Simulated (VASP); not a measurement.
Here is a VASP 6.6.1 calculation.

Contents of INCAR:

```
PREC = Accurate
ENCUT = 600
EDIFF = 1E-6
ISMEAR = 0
SIGMA = 0.1
LREAL = F
LASPH = T
NELM = 120
ALGO = Normal
ISIF = 2
LWAVE = F
LCHARG = F
GGA = PE
NBANDS = 15
GGA_COMPAT = F
```

Contents of KPOINTS:

```
regular mesh
0
Gamma
  15 15 12
```

The input POSCAR:

```
MgB2
1.0
    2.9805838513      0.0000000000      0.0000000000
   -1.4902919256      2.5812613333      0.0000000000
    0.0000000000      0.0000000000      3.5954029986
Mg B
1 2
Direct
    0.0000000000      0.0000000000      0.0000000000
    0.6666666667      0.3333333333      0.5000000000
    0.3333333333      0.6666666667      0.5000000000
```

Potentials or basis: VASP PAW PBE potentials, release 64 (Mg_sv, B).

Command:

```console
$ cat potpaw_PBE.64/Mg_sv/POTCAR potpaw_PBE.64/B/POTCAR > POTCAR
$ mpirun -np 1 vasp_std > vasp.out
```

(1) Estimate the band gap on the k mesh.

(2) Predict the pressure.

Answers

(1) zero (band 8 reaches 7.05 eV, above the bottom of band 9 at 3.48 eV).

(2) 9.5 GPa.

Caveat: the cell differs from its parent crystal (biaxial strain in the a-b plane: -3.0 %); the cutoff is under 1.25 times the usual one of these potentials, so pressure, stress and relaxed cells hold a basis-set (Pulay) error.

Follow-up:

A setting needs another look in the VASP run above. ENCUT = 600 eV leaves little margin over the default cutoff (ENMAX) of the Mg_sv potential. An incomplete basis shows most in the stress, where it acts as a false pressure (Pulay stress), and so also in a relaxed cell. The usual choice for stresses is about 1.3 times the largest ENMAX.

So the calculation was run again with this line in the INCAR, all else as before:

```
ENCUT = 650
```

|  | first run | second run |
| --- | --- | --- |
| pressure (GPa) | 9.46 | 9.25 |

With the change the pressure falls by 0.21 GPa. As far as this setting goes, the second run's values are the better ones. The other settings and the input cell are as before, and weren't tested.

Both runs used VASP 6.6.1, the later one in a build with local bug fixes that don't change this comparison. The second took 60 s on one core of an Intel Xeon Platinum 8259CL, on a shared host.
